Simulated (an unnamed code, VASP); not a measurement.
# TePtSe in two plane-wave programs, part 3 of 3

Wanted: the spread between two codes on one cell, functional and k mesh. The cell is taken from a series of runs on this material, whose earlier steps may have relaxed, scaled, displaced or heated it; both programs get it as it stands.

VASP 6.6.1 and the unnamed code.

So far: The starting structure; the unnamed code: zone-centre phonons, PBEsol, pair 1; VASP: zone-centre phonons, PBEsol, pair 1; Differences.

## (5) the unnamed code: zone-centre phonons, PBEsol, pair 2

Level of this step: the unnamed code beside VASP: Kohn-Sham DFT, plane waves, PBEsol (unnamed code).

Second derivatives magnify differences that forces hide, and they need a tight electronic threshold.

The cell is taken from a series of runs on this material, whose earlier steps may have relaxed, scaled, displaced or heated it; both programs get it as it stands.

The input, input.yaml:

```yaml
crystal:
  lattice:
    - [3.8405849639, 0.0, 0.0]
    - [-1.9202924819, 3.3260441441, 0.0]
    - [0.0, 0.0, 30.0]
  atoms:
    - { symbol: Pt, position: [0.0, 0.0, 0.3336073098] }
    - { symbol: Se, position: [0.3333333333, 0.6666666667, 0.3760466587] }
    - { symbol: Te, position: [0.6666666667, 0.3333333333, 0.2870126981] }
  periodic: [true, true, false]
kpoints:
  mp_grid: { grid: [9, 9, 1] }
hamiltonian:
  xc: pbesol
  pseudopotentials: { kind: paw, paw: { folder: soft_1 }, xc_functional: pbe }
scf:
  occupations: { method: fixed }
output:
  eigenvalues: true
phonons:
  method: dfpt
```

Started as:

```sh
dft run input.yaml --threads 4 --pin off --max-ram 16384MiB --backend cpu --events-out ev --progress --plain --runs-dir out
```

Numbers of over 12 decimals in the logs are rounded to 6 here.

Log:

```text
[...]
Crystal: 3 atoms, lattice volume = 383.219 Å³
Basis set: ecut = 420 eV, 7493 PW (Γ), exchange–correlation on 54×54×432 points (8 copies of the dense FFT grid, shifted against one another)
Bands: 30, of which v1, the nominal top of the filled ones, is band 25 counted from 1 (24 counted from 0)
Symmetry: 6 space group operations
k-points: 25 of 81 (irreducible under 2 space group operations, time reversal used)
[...]
k-point 24: bands = [... 21 lower, -7.8993, -7.1160, -6.8988, -5.7452, -4.1664, -3.3178, -0.0285 (-0.0285°), 0.7483, ... 1 higher]
  ° read free of the cell's end (the report's vacuum.weakly_bound_levels)
[...]
ASR residual: 3.403e-4 → 0.000e0 eV/Å²; symmetrization residual: 5.504e-5 eV/Å²
  ASR residual per site (eV/Å²): 3.40e-4 1.62e-5 1.45e-4
  Γ frequencies (cm⁻¹): 0.00 0.00 0.00 151.59 151.59 173.50 198.49 198.49 209.41
[...]
[key lines of the parts left out:]
SCF converged after 13 iterations
Free energy (F): -24712.143151 eV
Fermi energy:    -5.241833 eV
```

The job ended after 81 s (4 threads of Arm Neoverse V1, shared host; peak memory 1.4 GiB).

## (6) VASP: zone-centre phonons, PBEsol, pair 2

The same cell, functional and mesh now go to VASP, with its own data sets.

The input, INCAR:

```
SYSTEM = TePtSe
PREC = Accurate
ENCUT = 500
EDIFF = 1E-08
NELM = 120
ISMEAR = 0
SIGMA = 0.01
LREAL = .FALSE.
ALGO = Normal
GGA = PS
NBANDS = 17
LASPH = .TRUE.
LORBIT = 11
LWAVE = .FALSE.
LCHARG = .FALSE.
ISIF = 2
LDIPOL = .TRUE.
IDIPOL = 3
DIPOL = 0.5 0.5 0.332
LVHAR = .TRUE.
IBRION = 8
GGA_COMPAT = .FALSE.
EFERMI = MIDGAP
NELMDL = -8
KPAR = 2
```

The input, POSCAR:

```
TePtSe
1.0
    3.8405849639      0.0000000000      0.0000000000
   -1.9202924819      3.3260441441      0.0000000000
    0.0000000000      0.0000000000     30.0000000000
Pt Se Te
1 1 1
Direct
    0.0000000000      0.0000000000      0.3336073098
    0.3333333333      0.6666666667      0.3760466587
    0.6666666667      0.3333333333      0.2870126981
```

The input, KPOINTS:

```
Automatic mesh
0
Gamma
9 9 1
0 0 0
```

PAW data sets: Pt, Se and Te (PBE family, release 64).

Started as:

```sh
mpirun -np 2 vasp_std
```

Log:

```text
[banner, memory and clock lines left out]
running    2 mpi-ranks, on    1 nodes
[...]
[... a notice as in an earlier step ...]

 LDA part: xc-table for (Slater+PW92), standard interpolation
 POSCAR, INCAR and KPOINTS ok, starting setup
[...]
entering main loop
       N       E                     dE             d eps       ncg     rms          rms(c)
DAV:   1     0.163848279507E+03    0.16385E+03   -0.63736E+03   408   0.863E+02
DAV:   2     0.192057384589E+01   -0.16193E+03   -0.15467E+03   721   0.149E+02
DAV:   3    -0.158207136593E+02   -0.17741E+02   -0.17649E+02   537   0.638E+01
DAV:   4    -0.160864895183E+02   -0.26578E+00   -0.26548E+00   534   0.952E+00
[...]
DAV:  30    -0.152961307454E+02   -0.76984E-07   -0.16030E-10   383   0.642E-05    0.447E-05
DAV:  31    -0.152961307626E+02   -0.17205E-07    0.41221E-10   418   0.253E-05    0.193E-05
DAV:  32    -0.152961307721E+02   -0.94260E-08    0.48793E-10   384   0.196E-05
   1 F= -.15296131E+02 E0= -.15296131E+02  d E =0.000000E+00
[...]
RMM:   9    -0.404916199429E-01    0.20897E-07   -0.25875E-08  2534   0.127E-04    0.894E-05
RMM:  10    -0.404916314782E-01   -0.11535E-07   -0.14768E-08  2473   0.888E-05    0.144E-05
RMM:  11    -0.404916406201E-01   -0.91419E-08   -0.23050E-08  2608   0.566E-05    0.425E-06
 first order change of Fermi-energy  -0.37005E+00
 force on displaced ion       3 direction 1 :  -8.696  -0.000  -0.000
 Linear response progress:
  Degree of freedom:   6/  6
       N       E                     dE             d eps       ncg     rms          rms(c)
RMM:   1    -0.785474230291E-01   -0.78547E-01    0.30287E-02  1099   0.115E+00
RMM:   2    -0.746741113163E-01    0.38733E-02   -0.27345E-03   723   0.306E-01    0.228E-01
RMM:   3    -0.725165257697E-01    0.21576E-02   -0.14445E-02   756   0.424E-01    0.211E-01
RMM:   4    -0.704745511958E-01    0.20420E-02   -0.15355E-03   712   0.164E-01    0.891E-02
[...]
RMM:  24    -0.707219795781E-01   -0.40933E-07   -0.42876E-08   720   0.454E-05    0.537E-07
RMM:  25    -0.707219963518E-01   -0.16774E-07   -0.43028E-08   662   0.450E-05    0.289E-07
RMM:  26    -0.707220017770E-01   -0.54252E-08   -0.47054E-08   654   0.449E-05    0.167E-07
 first order change of Fermi-energy  -0.36811E+00
 force on displaced ion       3 direction 3 :   0.000   0.000 -10.154
 Linear response finished
```

OUTCAR, selected parts (step 6):

```text
  Total       -0.0137825     -0.0137825     -0.0107208     -0.0000000      0.0000000     -0.0000000
  in kB       -0.0576223     -0.0576223     -0.0448220     -0.0000000      0.0000000     -0.0000000
  external PRESSURE =      -0.0533555 kB  Pullay stress =       0.0000000 kB

 POSITION                                       TOTAL-FORCE (eV/Angst)
 -----------------------------------------------------------------------------------
      0.00000      0.00000     10.00822         0.000000     -0.000000     -0.007302
     -0.00000      2.21736     11.28140        -0.000000      0.000000      0.004854
      1.92029      1.10868      8.61038         0.000000      0.000000      0.002448
 -----------------------------------------------------------------------------------
    total drift:                                0.000000     -0.000000     -0.000055

[... 2 further parts left out ...]
```

## (7) Differences

What differs besides the data sets and the points named for the pairs above, as far as they apply: the data sets hold 50 valence electrons in the unnamed code (on its PAW soft_1 files) and 22 in VASP. Total energies have different zeros and are not compared.

The two programs side by side:

```
                  quantity  unnamed  VASP  difference
optical mode 1 to 2 (cm⁻¹)   151.6  151.7     -0.10 %
     optical mode 3 (cm⁻¹)   173.5  173.7     -0.11 %
optical mode 4 to 5 (cm⁻¹)   198.5  199.0     -0.26 %
     optical mode 6 (cm⁻¹)   209.4  210.3     -0.41 %
```

Modes are paired by rising frequency, not by their patterns, so a pair may set unlike modes beside each other; they are those without the splitting of longitudinal modes. With vacuum in the cell, a pressure given here is an average over mostly empty space and none of the material.

## (8) Outcome

| Property | Result |
| --- | --- |
| r.m.s. difference of the optical zone-centre modes, each program's sorted by frequency (zone-centre phonons, PBEsol, pair 1) | 0.49 cm⁻¹ |
| r.m.s. difference of the optical zone-centre modes, each program's sorted by frequency (zone-centre phonons, PBEsol, pair 2) | 0.48 cm⁻¹ |

What this shows: The r.m.s. difference of the optical zone-centre modes, each program's sorted by frequency is 0.49 cm⁻¹ (zone-centre phonons, PBEsol, pair 1). The data sets hold unlike numbers of valence electrons (50 in the unnamed code and 22 in VASP), so part of the differences comes from the potentials. How closely two codes agree says nothing of how well the functional describes the real material.

## A check: the dipole correction in a response run

Step 3, named below, is in an earlier part.

The input of VASP's phonon run in step 3 combines linear response (IBRION = 8) with the dipole correction (LDIPOL). VASP doesn't warn of that, but in this version the combination can spoil the modes that move atoms along the normal.

The rerun leaves the dipole correction out. Changes to INCAR:

```diff
-LDIPOL = .TRUE.
-IDIPOL = 3
-DIPOL = 0.5 0.5 0.332
-LVHAR = .TRUE.
-KPAR = 2
+KPAR = 8
```

KPAR shares the k points among the ranks. The runs side by side:

| run | LDIPOL |
| --- | --- |
| first run | on |
| rerun | off |
| finite displacements | on |

The modes in cm⁻¹, with imaginary ones negative and each column sorted, so that a row need not be the same vibration throughout:

| no. | first run | rerun | finite displacements |
| --- | --- | --- | --- |
| 1 | -3.2 | 0.0 | 0.0 |
| 2 | 0.0 | 0.0 | 0.0 |
| 3 | 0.0 | 0.0 | 0.0 |
| 4 | 151.6 | 151.6 | 151.6 |
| 5 | 152.5 | 152.5 | 152.5 |
| 6 | 174.3 | 174.6 | 174.5 |
| 7 | 200.5 | 200.6 | 200.5 |
| 8 | 202.2 | 202.2 | 202.1 |
| 9 | 211.3 | 210.9 | 210.9 |

Finite displacements (IBRION = 6) are an independent check, and do work with the dipole correction. Row by row, the rerun and that check differ by at most 0.1 cm⁻¹. The first run was on 2 MPI ranks of Intel Xeon 6975P-C (Granite Rapids), shared host. The new runs used another build of VASP 6.6.1, on 8 MPI ranks of AMD EPYC (Zen 4) in a virtual machine, shared host.

Other runs of this study shared this setting, and were rerun too (modes are numbered from the lowest):

| run | quantity | first | rerun |
| --- | --- | --- | --- |
| PBEsol phonon run (step 6) | mode 1 (cm⁻¹) | -3.1 | 0.0 |
|  | mode 6 (cm⁻¹) | 173.7 | 174.0 |

Row by row, the first run and the rerun differ by at most 3.3 cm⁻¹. The other numbers above are still those of the first settings.

[Lines on the potential files, build, host, timing and source positions are cut from VASP's logs without a mark.]

[Logs are printed without paths, hosts, clocks, repeated set-up lines and the standing remarks that a program may print on its own settings, such as how far it seeks lower states.]

[Hosts, paths, dates, database ids (printed as entryN), source tags and the programs' standing remarks are cut or masked in the printed files.]
